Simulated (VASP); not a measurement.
# B3As (Pm-3n) in VASP: further runs

The runs below take B3As through single point, relaxation of cell and atoms, with PBE.

Program: VASP 6.6.1. These are calculated values, not measurements. Logs are shortened: lines on timing, memory, paths and dates and some standing lists are left out, and cuts for length are marked.

## (1) The cell of the first run

It takes space group Pm-3n (No. 223, cubic). The conventional cell has a = 4.279 Å, b = 4.279 Å, c = 4.279 Å, α = 90.00°, β = 90.00°, γ = 90.00°. B (site symmetry -4m2) has 10 B at 2.14 to 2.62 Å and 4 As at 2.39 Å within 2.8 Å. Within 3.2 Å of As (site symmetry m-3) lie 12 B at 2.39 Å.

## (2) Single point, PBE

INCAR

```
  PREC = Accurate
  ENCUT = 520
  EDIFF = 1E-6
  ISMEAR = 0
  SIGMA = 0.1
  LREAL = False
  LASPH = True
  NELM = 80
  ALGO = Normal
  ISIF = 2
  LWAVE = False
  LCHARG = False
  GGA = PE
  NBANDS = 24
```

KPOINTS

```
Automatic mesh
0
Gamma
  4 4 4
```

POSCAR

```
B3As
1.0
    4.2788899685      0.0000000000      0.0000000000
    0.0000000000      4.2788899685      0.0000000000
    0.0000000000      0.0000000000      4.2788899685
B As
6 2
Direct
    0.2500000000      0.0000000000      0.5000000000
    0.7500000000      0.0000000000      0.5000000000
    0.5000000000      0.2500000000      0.0000000000
    0.5000000000      0.7500000000      0.0000000000
    0.0000000000      0.5000000000      0.2500000000
    0.0000000000      0.5000000000      0.7500000000
    0.0000000000      0.0000000000      0.0000000000
    0.5000000000      0.5000000000      0.5000000000
```

Potentials or basis: VASP PAW PBE potentials, release 64 (B, As).

Launch:

```console
$ cat potpaw_PBE.64/B/POTCAR potpaw_PBE.64/As/POTCAR > POTCAR
$ mpirun -np 1 vasp_std > vasp.out
```

OUTCAR:

```text
PREC = Accurate
   ENCUT = 520
   EDIFF = 1E-6
   ISMEAR = 0
   LREAL = False
   LASPH = True
   NELM = 80
   ISIF = 2
   GGA = PE

 ion  position               nearest neighbor table
   1  0.250  0.000  0.500-   2 2.14   2 2.14   8 2.39   7 2.39   8 2.39   7 2.39
   2  0.750  0.000  0.500-   1 2.14   1 2.14   8 2.39   7 2.39   8 2.39   7 2.39
   3  0.500  0.250  0.000-   4 2.14   4 2.14   8 2.39   8 2.39   7 2.39   7 2.39
   4  0.500  0.750  0.000-   3 2.14   3 2.14   8 2.39   8 2.39   7 2.39   7 2.39
   5  0.000  0.500  0.250-   6 2.14   6 2.14   8 2.39   7 2.39   7 2.39   8 2.39
   6  0.000  0.500  0.750-   5 2.14   5 2.14   8 2.39   7 2.39   7 2.39   8 2.39
   7  0.000  0.000  0.000-   1 2.39   2 2.39   3 2.39   4 2.39   5 2.39   6 2.39   1 2.39   2 2.39
                             5 2.39   6 2.39   3 2.39   4 2.39
   8  0.500  0.500  0.500-   1 2.39   2 2.39   3 2.39   4 2.39   5 2.39   6 2.39   3 2.39   4 2.39
                             1 2.39   2 2.39   5 2.39   6 2.39

  LATTYP: Found a simple cubic cell.
 ALAT       =     4.2788899685

  Lattice vectors:

 A1 = (   4.2788899685,   0.0000000000,   0.0000000000)
 A2 = (   0.0000000000,   4.2788899685,   0.0000000000)
 A3 = (   0.0000000000,   0.0000000000,   4.2788899685)

Analysis of symmetry for initial positions (statically):
=====================================================================
 Subroutine PRICEL returns:
 Original cell was already a primitive cell.

 Routine SETGRP: Setting up the symmetry group for a
 simple cubic supercell.

 Subroutine GETGRP returns: Found 48 space group operations
 (whereof 24 operations were pure point group operations)
 out of a pool of 48 trial point group operations.

The static configuration has the point symmetry T_h .
 The point group associated with its full space group is O_h .

Analysis of symmetry for dynamics (positions and initial velocities):
=====================================================================
 Subroutine PRICEL returns:
 Original cell was already a primitive cell.

 Routine SETGRP: Setting up the symmetry group for a
 simple cubic supercell.

 Subroutine GETGRP returns: Found 48 space group operations
 (whereof 24 operations were pure point group operations)
 out of a pool of 48 trial point group operations.

The dynamic configuration has the point symmetry T_h .
 The point group associated with its full space group is O_h .

 Subroutine INISYM returns: Found 48 space group operations
[... 99 lines left out ...]
   NFREE  =      0    steps in history (QN), initial steepest desc. (CG)
   ISIF   =      2    stress and relaxation
   ISYM   =      2    0-nonsym 1-usesym 2-fastsym
   POTIM  = 0.5000    time-step for ionic-motion
   TEBEG  =    0.0;   TEEND  =   0.0 temperature during run
   PSTRESS=    0.0 pullay stress
   NELECT =      28.0000    total number of electrons
   NUPDOWN=      -1.0000    fix difference up-down
   EMIN   =  10.00;   EMAX   =-10.00  energy-range for DOS
   EFERMI =   0.00;   METHOD = LEGACY
   ISMEAR =     0;   SIGMA  =   0.10  broadening in eV -4-tet -1-fermi 0-gaus
   EFERMI_NEDOS =   21; number of points for ismear=-14 and -15
   IALGO  =     38    algorithm
   IMIX   =      4    mixing-type and parameters
     AMIX     =   0.40;   BMIX     =  1.00
     AMIX_MAG =   1.60;   BMIX_MAG =  1.00
  volume/ion in A,a.u.               =       9.79        66.08
  Fermi-wavevector in a.u.,A,eV,Ry     =   1.161796  2.195475 18.364722  1.349769
  Thomas-Fermi vector in A             =   2.298364
   LORBIT       =      0    0 simple, 1 ext, 2 COOP (PROOUT), +10 PAW based schemes
   GGA     = PE    functional components
   LHFCALC =     F    Hartree Fock is set to
   AEXX    =    0.0000 exact exchange contribution
   IVDW    =     0    specifies the selected vdW correction
   LEPSILON=     F    determine dielectric tensor
   LRPA    =     F    only Hartree local field effects (RPA)
 non-spin polarized calculation
 Gauss-broadening in eV      SIGMA  =   0.10
  energy-cutoff  :      520.00
  volume of cell :       78.34
 maximum number of plane-waves:      2176
 NGX is ok and might be reduce to    32
   NGX = 15   NGY = 15   NGZ = 15

 number of electron      28.0000001 magnetization

 Free energy of the ion-electron system (eV)
  ---------------------------------------------------
  ext. energy  EPLUGINS =         0.00000000
  ---------------------------------------------------
  free energy    TOTEN  =       -33.75028823 eV

  energy without entropy =      -33.74073479  energy(sigma->0) =      -33.74551151

 E-fermi :   8.0516     XC(G=0): -11.7906

 val. band max:        7.6822590922   @ k =   0.2500   0.2500   0.0000
 cond. band min:       8.0884988174   @ k =   0.5000   0.0000   0.0000
 fundamental gap:      0.4062397252
 Fermi energy:         8.0515905145

 k-point     1 :       0.0000    0.0000    0.0000
  band No.  band energies     occupation
      1      -8.7537      2.00000
      2      -4.0956      2.00000
      3      -0.7343      2.00000
      4      -0.7343      2.00000
      5      -0.7343      2.00000
      6      -0.0521      2.00000
[... 259 lines left out ...]
     23      11.2259      0.00000
     24      11.2259      0.00000

------------------------ aborting loop because EDIFF is reached ----------------------------------------

  FORCE on cell =-STRESS in cart. coord.  units (eV):
  Direction    XX          YY          ZZ          XY          YZ          ZX
  --------------------------------------------------------------------------------------
  -------------------------------------------------------------------------------------
  Total        0.1827794      0.1827794      0.1827794     -0.0000000      0.0000000      0.0000000
  in kB        3.7380451      3.7380451      3.7380451     -0.0000000      0.0000000      0.0000000
  external PRESSURE =       3.7380451 kB  Pullay stress =       0.0000000 kB

 VOLUME and BASIS-vectors are now :
 -----------------------------------------------------------------------------
  energy-cutoff  :      520.00
  volume of cell :       78.34
      direct lattice vectors                 reciprocal lattice vectors
     4.278889968  0.000000000  0.000000000     0.233705472  0.000000000  0.000000000
     0.000000000  4.278889968  0.000000000     0.000000000  0.233705472  0.000000000
     0.000000000  0.000000000  4.278889968     0.000000000  0.000000000  0.233705472

 POSITION                                       TOTAL-FORCE (eV/Angst)
 -----------------------------------------------------------------------------------
      1.06972      0.00000      2.13944        -0.000000      0.000000      0.000000
      3.20917      0.00000      2.13944         0.000000     -0.000000     -0.000000
      2.13944      1.06972      0.00000        -0.000000     -0.000000     -0.000000
      2.13944      3.20917      0.00000         0.000000      0.000000      0.000000
      0.00000      2.13944      1.06972         0.000000     -0.000000     -0.000000
      0.00000      2.13944      3.20917         0.000000      0.000000     -0.000000
      0.00000      0.00000      0.00000        -0.000000      0.000000     -0.000000
      2.13944      2.13944      2.13944        -0.000000      0.000000     -0.000000
 -----------------------------------------------------------------------------------
    total drift:                                0.000000     -0.000000      0.000000

  FREE ENERGIE OF THE ION-ELECTRON SYSTEM (eV)
  ---------------------------------------------------
  free  energy   TOTEN  =       -33.7502882345 eV

  energy  without entropy=      -33.7407347946  energy(sigma->0) =      -33.74551151
```

Wall time 7.5 s (1 thread of Intel Xeon 6975P-C (Granite Rapids), shared host); peak memory 0.17 GiB.

Results:

```yaml
Free_energy: -33.7503 eV
Pressure: 0.4 GPa
Band_gap_on_the_k_mesh: zero (band 14 reaches 10.32 eV, above the bottom of band 15 at 7.11 eV)
```

Caveat: the k points lie up to 0.37 Å⁻¹ apart.

## (3) Single point, PBE

This run uses another cell than the first one, of 13.80 Å³/atom, 1.409 times its volume.

INCAR

```
SYSTEM = B3As
ALGO = Normal ; EDIFF = 1E-6
ENCUT = 520 ; GGA = PE
ISIF = 2 ; ISMEAR = 0
LASPH = .True. ; LCHARG = .False.
LREAL = .False. ; LWAVE = .False.
NBANDS = 24 ; NELM = 100
PREC = Accurate ; SIGMA = 0.1
```

KPOINTS

```
k-points
0
Gamma
  4 4 4
  0 0 0
```

POSCAR, as its differences from that of step 2:

```diff
@@ -2,5 +2,5 @@
 1.0
-    4.2788899685      0.0000000000      0.0000000000
-    0.0000000000      4.2788899685      0.0000000000
-    0.0000000000      0.0000000000      4.2788899685
+    4.7974815100      0.0000000000      0.0000000000
+    0.0000000000      4.7974815100      0.0000000000
+    0.0000000000      0.0000000000      4.7974815100
 B As
```

Potentials or basis: VASP PAW PBE potentials, release 64 (B, As).

Launch:

```console
$ cat potpaw_PBE.64/B/POTCAR potpaw_PBE.64/As/POTCAR > POTCAR
$ mpirun -np 1 vasp_std > vasp.out
```

Run time: 11 s. Hardware: 1 thread of Intel Xeon 6975P-C (Granite Rapids), shared host; peak memory 0.2 GiB.

It converged, with:

| Item | Value |
| --- | --- |
| Free energy | -31.1986 eV |
| Pressure | -19.6 GPa |
| Band gap on the k mesh | zero (band 14 reaches 5.74 eV, above the bottom of band 15 at 3.53 eV) |

Levels at points of the mesh, in eV from the Fermi level:
```tsv
k point	band 12	band 13	band 14	band 15	band 16	band 17
(0.00, 0.00, 0.00)	-2.24	-2.24	-0.92	-0.92	-0.92	0.11
(0.50, 0.00, 0.00)	-1.78	-0.68	-0.68	-0.01	-0.01	0.63
(0.50, 0.50, 0.00)	-2.41	0.31	0.64	0.87	0.87	1.38
(0.50, 0.50, 0.50)	1.29	1.29	1.29	1.29	1.29	2.31
```

## (4) Relaxation of cell and atoms, PBE

This run uses another cell than the first one, of 13.80 Å³/atom, 1.409 times its volume.

INCAR

```
SYSTEM = B3As
PREC = Accurate
ENCUT = 600
EDIFF = 1E-6
ISMEAR = 0
SIGMA = 0.1
LREAL = .FALSE.
LASPH = .TRUE.
NELM = 100
ALGO = Normal
ISIF = 3
LWAVE = .FALSE.
LCHARG = .FALSE.
GGA = PE
IBRION = 2
NSW = 90
EDIFFG = -0.04
```

KPOINTS

```
Automatic mesh
0
G
  4 4 4
  0 0 0
```

POSCAR is that of step 3.

Potentials or basis: VASP PAW PBE potentials, release 64 (B, As).

Launch:

```console
$ cat potpaw_PBE.64/B/POTCAR potpaw_PBE.64/As/POTCAR > POTCAR
$ mpirun -np 1 vasp_std > vasp.out
```

OUTCAR:

```text
SYSTEM = B3As
   PREC = Accurate
   ENCUT = 600
   EDIFF = 1E-6
   ISMEAR = 0
   LREAL = .FALSE.
   LASPH = .TRUE.
   NELM = 100
   ISIF = 3
   GGA = PE
   IBRION = 2
   NSW = 90
   EDIFFG = -0.04

 ion  position               nearest neighbor table
   1  0.250  0.000  0.500-
   2  0.750  0.000  0.500-
   3  0.500  0.250  0.000-
   4  0.500  0.750  0.000-
   5  0.000  0.500  0.250-
   6  0.000  0.500  0.750-
   7  0.000  0.000  0.000-
   8  0.500  0.500  0.500-

  LATTYP: Found a simple cubic cell.
 ALAT       =     4.7974815100

  Lattice vectors:
[... 183 lines left out ...]

  FORCE on cell =-STRESS in cart. coord.  units (eV):
  Direction    XX          YY          ZZ          XY          YZ          ZX
  --------------------------------------------------------------------------------------
  -------------------------------------------------------------------------------------
  Total      -13.5330199    -13.5330199    -13.5330199     -0.0000000      0.0000000     -0.0000000
  in kB     -196.3655841   -196.3655841   -196.3655841     -0.0000000      0.0000000     -0.0000000
  external PRESSURE =    -196.3655841 kB  Pullay stress =       0.0000000 kB
[... 71 lines left out ...]
--------------------------------------- Ionic step        3  -------------------------------------------

 number of electron      27.9999999 magnetization

 Free energy of the ion-electron system (eV)
  ---------------------------------------------------
  ext. energy  EPLUGINS =         0.00000000
  ---------------------------------------------------
  free energy    TOTEN  =       -33.75721747 eV

  energy without entropy =      -33.74766155  energy(sigma->0) =      -33.75243951

 E-fermi :   8.0757     XC(G=0): -11.7983

 val. band max:        7.7039038533   @ k =   0.0000   0.0000   0.0000
 cond. band min:       8.1117430294   @ k =   0.5000   0.0000   0.0000
 fundamental gap:      0.4078391761
 Fermi energy:         8.0756929147

 k-point     1 :       0.0000    0.0000    0.0000
  band No.  band energies     occupation
      1      -8.7517      2.00000
      2      -4.0821      2.00000
      3      -0.7275      2.00000
      4      -0.7275      2.00000
      5      -0.7275      2.00000
      6      -0.0407      2.00000
[... 244 lines left out ...]
  FREE ENERGIE OF THE ION-ELECTRON SYSTEM (eV)
  ---------------------------------------------------
  free  energy   TOTEN  =       -33.7572174669 eV

  energy  without entropy=      -33.7476615457  energy(sigma->0) =      -33.75243951

 reached required accuracy - stopping structural energy minimisation
```

It took 34 s on 1 thread of Intel Xeon 6975P-C (Granite Rapids), shared host; peak memory 0.25 GiB.

What came out:

| Property | Result |
| --- | --- |
| Free energy | -33.7572 eV |
| Relaxed volume | 9.77 Å³/atom |
| Relaxed cell | a = 4.276 Å, b = 4.276 Å, c = 4.276 Å, α = 90.00°, β = 90.00°, γ = 90.00° |
| Space group after relaxing (to 0.05 Å) | Pm-3n (No. 223) |
| Energy gained by relaxing | 319.7 meV/atom |
| Ionic steps | 3 |
| Pressure after relaxing | 0.6 GPa |

The path:
```csv
step,energy change (eV),largest force (eV/Å),pressure (GPa),volume (Å³)
1,0.0000,0.0000,-19.64,110.42
2,-2.3534,0.0000,-8.48,85.53
3,-2.5573,0.0000,0.61,78.20
```

Final structure:
```
B As
1.0
     4.27629    0.00000    0.00000
     0.00000    4.27629    0.00000
     0.00000    0.00000    4.27629
B As
6 2
Direct
  0.25000 0.00000 0.50000
  0.75000 0.00000 0.50000
  0.50000 0.25000 0.00000
  0.50000 0.75000 0.00000
  0.00000 0.50000 0.25000
  0.00000 0.50000 0.75000
  0.00000 0.00000 0.00000
  0.50000 0.50000 0.50000
```

Levels at points of the mesh, in eV from the Fermi level:
```tsv
k point	band 11	band 12	band 13	band 14	band 15	band 16
(0.00, 0.00, 0.00)	-3.11	-3.11	-2.95	-0.88	-0.88	-0.88
(0.50, 0.00, 0.00)	-1.72	-1.72	0.04	0.04	0.10	0.10
(0.50, 0.50, 0.00)	-4.23	-3.28	1.10	1.10	1.21	1.47
(0.50, 0.50, 0.50)	2.26	2.26	2.26	2.26	2.34	2.34
```

Caveat: the volume moved by over 15 % at a fixed basis, so the end points are rough; the bands computed are all filled at some k points, so no gap is given.

## (5) Overview

| task | cell | cutoff (eV) | gap on the mesh (eV) | pressure (GPa) |
| --- | --- | --- | --- | --- |
| single point | a = 4.279 Å, 8 atoms | 520 | none | 0.4 |
| single point | a = 4.797 Å, 8 atoms | 520 | none | -19.6 |
| relaxation of cell and atoms | relaxed from a = 4.797 Å, 8 atoms | 600 | - | 0.6 |

Alike in all rows: level PBE; potentials or basis VASP PAW PBE potentials, release 64 (B, As); no spin polarisation; k mesh 4 × 4 × 4; smearing gaussian 0.1 eV.

Caveats: some runs use coarse meshes; the volume moved by over 15 % at a fixed basis, so the end points are rough (some runs); the bands computed are all filled at some k points, so no gap is given (some runs).

Total energies depend on the potentials used, so only differences within one code and one set of settings carry meaning.

The «fundamental gap» in VASP's log is the distance between the sampled levels on either side of the Fermi energy, which even a metal has on a finite mesh.

Follow-up:

The output of one of the VASP runs behind these results (B3As, PBE, 4×4×4 mesh) holds a warning:

```
Your highest band is occupied at some k-points! Unless you are
performing a calculation for an insulator or semiconductor, without
unoccupied bands, you have included TOO FEW BANDS!! Please increase
the parameter NBANDS in file INCAR to ensure that the highest band
is unoccupied at all k-points. It is always recommended to include
a few unoccupied bands to accelerate the convergence of
molecular-dynamics runs (even for insulators or semiconductors),
since the presence of unoccupied bands improves wavefunction
prediction and helps to suppress 'band-crossings'.
```

With 19 bands the highest one wasn't always empty. A run without an empty band can't tell whether further states should be occupied, and if they should, its results are off.

So the calculation was run again with this line in the INCAR, and nothing else changed:

```
NBANDS = 27
```

The warning no longer appears.

|  | first run | second run |
| --- | --- | --- |
| energy per atom, σ → 0 (eV) | -4.2191 | -4.2190 |
| relaxed volume per atom (Å³) | 9.77 | 9.77 |
| relaxed length of the first cell vector (Å) | 4.276 | 4.276 |

Here the values hardly move, which could only be known by checking.

Both runs used VASP 6.6.1, the later one in a build with local bug fixes. The second took 38 s on one core of an Intel Xeon 6975P-C, on a shared host.
